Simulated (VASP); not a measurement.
# Pt (P6_3/mmc) in VASP: a series of runs, part 2 of 2

VASP 6.6.1. Earlier steps stand in the parts before.

## (4) Relaxation of cell and atoms, r2SCAN

This run uses another cell than the first one, of 16.92 Å³/atom, 1.103 times its volume.

POSCAR reads:

```
Pt
1.0
    2.8937719050      0.0000000000      0.0000000000
   -1.4468859525      2.5060799825      0.0000000000
    0.0000000000      0.0000000000      9.3329855456
Pt
4
Direct
    0.0000000000      0.0000000000      0.0000000000
    0.0000000000      0.0000000000      0.5000000000
    0.3333333333      0.6666666667      0.7500000000
    0.6666666667      0.3333333333      0.2500000000
```

INCAR.step1 reads:

```
SYSTEM = Pt
PREC     = Accurate       ! precision mode
ENCUT    = 600            ! plane-wave cutoff, eV
ISMEAR   = 0              ! smearing method
SIGMA    = 0.1            ! smearing width, eV
LREAL    = .False.        ! projectors in reciprocal space
LASPH    = .True.         ! aspherical terms in the spheres
NELM     = 60             ! most SCF steps
GGA      = PE             ! functional
ALGO     = Normal         ! electronic algorithm
EDIFF    = 1E-4           ! SCF threshold, eV
LWAVE    = .True.         ! write WAVECAR
LCHARG   = .False.        ! write CHGCAR
```

INCAR.step2 reads:

```
SYSTEM = Pt
PREC     = Accurate       ! precision mode
ENCUT    = 600            ! plane-wave cutoff, eV
EDIFF    = 1E-6           ! SCF threshold, eV
ISMEAR   = 0              ! smearing method
SIGMA    = 0.1            ! smearing width, eV
LREAL    = .False.        ! projectors in reciprocal space
LASPH    = .True.         ! aspherical terms in the spheres
NELM     = 60             ! most SCF steps
ALGO     = Normal         ! electronic algorithm
ISIF     = 3              ! what is computed and relaxed
LWAVE    = .False.        ! write WAVECAR
LCHARG   = .False.        ! write CHGCAR
METAGGA  = R2SCAN         ! meta-GGA
LMIXTAU  = .True.       
IBRION   = 2              ! ionic algorithm
NSW      = 90             ! ionic steps
EDIFFG   = -0.04          ! ionic threshold
ISTART   = 1
```

KPOINTS reads:

```
Automatic mesh
0
Gamma
  6 6 2
  0 0 0
```

Potentials or basis: VASP PAW PBE potentials, release 64 (Pt).

Command:

```
$ cat potpaw_PBE.64/Pt/POTCAR > POTCAR
$ cp INCAR.step1 INCAR
$ mpirun -np 1 vasp_std > vasp.out
$ cp INCAR.step2 INCAR
$ mpirun -np 1 vasp_std > vasp.out
```

OUTCAR:

```text
SYSTEM = Pt
   PREC = Accurate
   ENCUT = 600
   EDIFF = 1E-6
   ISMEAR = 0
   LREAL = .False.
   LASPH = .True.
   NELM = 60
   ISIF = 3
   METAGGA = R2SCAN
   IBRION = 2
   NSW = 90
   EDIFFG = -0.04
   ISTART = 1

 ion  position               nearest neighbor table
   1  0.000  0.000  0.000-   3 2.87   4 2.87   4 2.87   3 2.87   4 2.87   3 2.87
   2  0.000  0.000  0.500-   3 2.87   4 2.87   4 2.87   3 2.87   4 2.87   3 2.87
   3  0.333  0.667  0.750-   1 2.87   2 2.87   1 2.87   2 2.87   1 2.87   2 2.87
   4  0.667  0.333  0.250-   1 2.87   2 2.87   1 2.87   2 2.87   1 2.87   2 2.87

  LATTYP: Found a hexagonal cell.
 ALAT       =     2.8937719050
 C/A-ratio  =     3.2251973728

  Lattice vectors:

 A1 = (   2.8937719050,   0.0000000000,   0.0000000000)
 A2 = (  -1.4468859525,   2.5060799825,   0.0000000000)
 A3 = (   0.0000000000,   0.0000000000,   9.3329855456)

Analysis of symmetry for initial positions (statically):
=====================================================================
 Subroutine PRICEL returns:
 Original cell was already a primitive cell.

 Routine SETGRP: Setting up the symmetry group for a
 hexagonal supercell.

 Subroutine GETGRP returns: Found 24 space group operations
 (whereof 12 operations were pure point group operations)
 out of a pool of 24 trial point group operations.

The static configuration has the point symmetry D_3d.
 The point group associated with its full space group is D_6h.

Analysis of symmetry for dynamics (positions and initial velocities):
=====================================================================
 Subroutine PRICEL returns:
 Original cell was already a primitive cell.

 Routine SETGRP: Setting up the symmetry group for a
 hexagonal supercell.

 Subroutine GETGRP returns: Found 24 space group operations
 (whereof 12 operations were pure point group operations)
 out of a pool of 24 trial point group operations.

The dynamic configuration has the point symmetry D_3d.
 The point group associated with its full space group is D_6h.

 Subroutine INISYM returns: Found 24 space group operations
 (whereof 12 operations are pure point group operations),
 and found     1 'primitive' translations
[... 106 lines left out ...]
   IMIX   =      4    mixing-type and parameters
     AMIX     =   0.40;   BMIX     =  1.00
     AMIX_MAG =   1.60;   BMIX_MAG =  1.00
  volume/ion in A,a.u.               =      16.92       114.19
  Fermi-wavevector in a.u.,A,eV,Ry     =   1.373836  2.596174 25.679981  1.887425
  Thomas-Fermi vector in A             =   2.499317
   LORBIT       =      0    0 simple, 1 ext, 2 COOP (PROOUT), +10 PAW based schemes
   METAGGA = R2SCAN    functional components
   LHFCALC =     F    Hartree Fock is set to
   AEXX    =    0.0000 exact exchange contribution
   IVDW    =     0    specifies the selected vdW correction
   LEPSILON=     F    determine dielectric tensor
   LRPA    =     F    only Hartree local field effects (RPA)
 conjugate gradient relaxation of ions
 non-spin polarized calculation
 Gauss-broadening in eV      SIGMA  =   0.10
  energy-cutoff  :      600.00
  volume of cell :       67.68
 maximum number of plane-waves:      2276
 NGX is ok and might be reduce to    24
   NGX = 11   NGY = 11   NGZ = 37

--------------------------------------- Ionic step        1  -------------------------------------------

 number of electron      40.0000001 magnetization

 Free energy of the ion-electron system (eV)
  ---------------------------------------------------
  ext. energy  EPLUGINS =         0.00000000
  ---------------------------------------------------
  free energy    TOTEN  =      -205.61554693 eV

  energy without entropy =     -205.58997462  energy(sigma->0) =     -205.60276077

 E-fermi :   8.9988     XC(G=0): -13.8151

 val. band max:        8.9521751994   @ k =   0.1667   0.0000   0.0000
 cond. band min:       9.0268541810   @ k =   0.5000  -0.0000   0.0000
 fundamental gap:      0.0746789816
 Fermi energy:         8.9987747943

 k-point     1 :       0.0000    0.0000    0.0000
  band No.  band energies     occupation
      1      -0.2643      2.00000
      2       1.7209      2.00000
      3       1.7269      2.00000
      4       2.5835      2.00000
      5       5.4591      2.00000
      6       5.5163      2.00000
[... 474 lines left out ...]
  FREE ENERGIE OF THE ION-ELECTRON SYSTEM (eV)
  ---------------------------------------------------
  free  energy   TOTEN  =      -206.0649204194 eV

  energy  without entropy=     -206.0411952452  energy(sigma->0) =     -206.05305783

[... ionic steps 4 to 8 ...]

--------------------------------------- Ionic step        9  -------------------------------------------

 number of electron      40.0000000 magnetization

------------------------ aborting loop because EDIFF is reached ----------------------------------------
[... 71 lines left out ...]
--------------------------------------- Ionic step       11  -------------------------------------------

 number of electron      40.0000000 magnetization

 Free energy of the ion-electron system (eV)
  ---------------------------------------------------
  ext. energy  EPLUGINS =         0.00000000
  ---------------------------------------------------
  free energy    TOTEN  =      -206.10993450 eV

  energy without entropy =     -206.08970471  energy(sigma->0) =     -206.09981961

 E-fermi :  10.7324     XC(G=0): -14.5020

 val. band max:       10.7287016073   @ k =   0.3333  -0.0000   0.0000
 cond. band min:      10.7361737935   @ k =   0.1667   0.1667   0.0000
 fundamental gap:      0.0074721861
 Fermi energy:        10.7323507036

 k-point     1 :       0.0000    0.0000    0.0000
  band No.  band energies     occupation
      1       0.3955      2.00000
      2       2.3228      2.00000
      3       2.3298      2.00000
      4       3.1843      2.00000
      5       6.4535      2.00000
      6       6.4916      2.00000
[... 398 lines left out ...]
  FREE ENERGIE OF THE ION-ELECTRON SYSTEM (eV)
  ---------------------------------------------------
  free  energy   TOTEN  =      -206.1099345027 eV

  energy  without entropy=     -206.0897047123  energy(sigma->0) =     -206.09981961

 reached required accuracy - stopping structural energy minimisation
```

OUTCAR.step1:

```text
SYSTEM = Pt
   PREC = Accurate
   ENCUT = 600
   ISMEAR = 0
   LREAL = .False.
   LASPH = .True.
   NELM = 60
[... 596 lines left out ...]
      0.00000      0.00000      4.66649         0.000000      0.000000     -0.000000
     -0.00000      1.67072      6.99974        -0.000000     -0.000000      0.000000
      1.44689      0.83536      2.33325         0.000000      0.000000      0.000000
 -----------------------------------------------------------------------------------
    total drift:                                0.000000     -0.000000     -0.000000

  FREE ENERGIE OF THE ION-ELECTRON SYSTEM (eV)
  ---------------------------------------------------
  free  energy   TOTEN  =       -24.1735165610 eV

  energy  without entropy=      -24.1428887984  energy(sigma->0) =      -24.15820268
```

Run time: 7 min. Hardware: 1 thread of Intel Xeon 6975P-C (Granite Rapids), shared host; peak memory 0.22 GiB.

Results:

| Property | Result |
| --- | --- |
| Free energy | -206.1099 eV |
| Relaxed volume | 15.35 Å³/atom |
| Relaxed cell | a = 2.755 Å, b = 2.755 Å, c = 9.338 Å, α = 90.00°, β = 90.00°, γ = 120.00° |
| Space group after relaxing (to 0.05 Å) | P6_3/mmc (No. 194) |
| Energy gained by relaxing | 123.6 meV/atom |
| Ionic steps | 11 |
| Pressure after relaxing | 0.0 GPa |

The path:
| step | energy change (eV) | largest force (eV/Å) | pressure (GPa) | volume (Å³) |
| --- | --- | --- | --- | --- |
| 1 | 0.0000 | 0.0000 | -20.10 | 67.68 |
| 2 | 2.9363 | 0.0000 | 112.36 | 48.93 |
| 3 | -0.4494 | 0.0000 | -1.45 | 61.72 |
| 4 | -0.4514 | 0.0000 | -0.28 | 61.45 |
| 5 | -0.4517 | 0.0000 | 0.33 | 61.31 |
| 6 | -0.4860 | 0.0000 | 0.61 | 61.22 |
| 7 | -0.4856 | 0.0000 | 1.63 | 61.09 |
| 8 | -0.4935 | 0.0000 | 0.95 | 61.17 |
| 9 | -0.4937 | 0.0000 | 1.04 | 61.16 |
| 10 | -0.4892 | 0.0000 | -2.61 | 62.00 |
| 11 | -0.4944 | 0.0000 | 0.04 | 61.38 |

Final structure:
```
CELL_PARAMETERS angstrom
2.75505 0.00000 0.00000
-1.37752 2.38594 0.00000
0.00000 0.00000 9.33769
ATOMIC_POSITIONS crystal
Pt 0.00000 0.00000 0.00000
Pt 0.00000 0.00000 0.50000
Pt 0.33333 0.66667 0.75000
Pt 0.66667 0.33333 0.25000
```

Levels at points of the mesh, in eV from the Fermi level:
```
           k point  band 19  band 20  band 21  band 22  band 23  band 24
(0.00, 0.00, 0.00)    -1.39    -1.00    -1.00    -0.58    -0.21    -0.21
(0.50, 0.00, 0.00)     0.33     0.35     0.42     1.16     3.27     3.58
(0.00, 0.00, 0.50)    -1.75    -1.75    -0.54    -0.54    -0.54    -0.54
(0.50, 0.00, 0.50)     0.39     0.39     2.08     2.08     3.14     3.14
```

Caveat: the k points lie up to 0.44 Å⁻¹ apart in the final cell; the bands computed are all filled at some k points, so no gap is given; the PAW data sets were made with another functional, which shifts forces and pressure a little; spin-orbit coupling is left out, which moves the levels of the heavy elements.

## (5) Overview

| task | cell | k mesh | cutoff (eV) | gap on the mesh (eV) | pressure (GPa) |
| --- | --- | --- | --- | --- | --- |
| single point | a = 2.757, b = 2.757, c = 9.324 Å, angles 90.0, 90.0, 120.0°, 4 atoms | 9 × 9 × 2 | 520 | none | 0.6 |
| single point | a = 2.894, b = 2.894, c = 9.333 Å, angles 90.0, 90.0, 120.0°, 4 atoms | 9 × 9 × 2 | 520 | none | -19.8 |
| relaxation of cell and atoms | relaxed from a = 2.894, b = 2.894, c = 9.333 Å, angles 90.0, 90.0, 120.0°, 4 atoms | 6 × 6 × 2 | 600 | - | 0.0 |

Alike in all rows: level r2SCAN; potentials or basis VASP PAW PBE potentials, release 64 (Pt); no spin polarisation; smearing gaussian 0.1 eV.

Caveats: some runs use coarse meshes; the PAW data sets were made with another functional, which shifts forces and pressure a little; spin-orbit coupling is left out, which moves the levels of the heavy elements; the bands computed are all filled at some k points, so no gap is given (some runs).

Absolute energies hang on the potentials; compare differences alone.

Checking the settings:

The output of one of the VASP runs behind these results (Pt, r2SCAN, 6×6×2 mesh) holds a warning:

```
Your highest band is occupied at some k-points! Unless you are
performing a calculation for an insulator or semiconductor, without
unoccupied bands, you have included TOO FEW BANDS!! Please increase
the parameter NBANDS in file INCAR to ensure that the highest band
is unoccupied at all k-points. It is always recommended to include
a few unoccupied bands to accelerate the convergence of
molecular-dynamics runs (even for insulators or semiconductors),
since the presence of unoccupied bands improves wavefunction
prediction and helps to suppress 'band-crossings'.
```

With 24 bands the highest one wasn't always empty. A run without an empty band can't tell whether further states should be occupied, and if they should, its results are off.

The run was repeated with this line in the INCAR, and nothing else changed:

```
NBANDS = 34
```

The warning no longer appears.

|  | first run | second run |
| --- | --- | --- |
| energy per atom, σ → 0 (eV) | -51.5250 | -51.5249 |
| relaxed volume per atom (Å³) | 15.35 | 15.35 |
| relaxed length of the first cell vector (Å) | 2.755 | 2.756 |
| relaxed length of the third cell vector (Å) | 9.338 | 9.333 |

Here the values hardly move, which could only be known by checking.

Both runs used VASP 6.6.1, the later one in a build with local bug fixes. The second took 9.2 min on one core of an Intel Xeon 6975P-C, on a shared host.
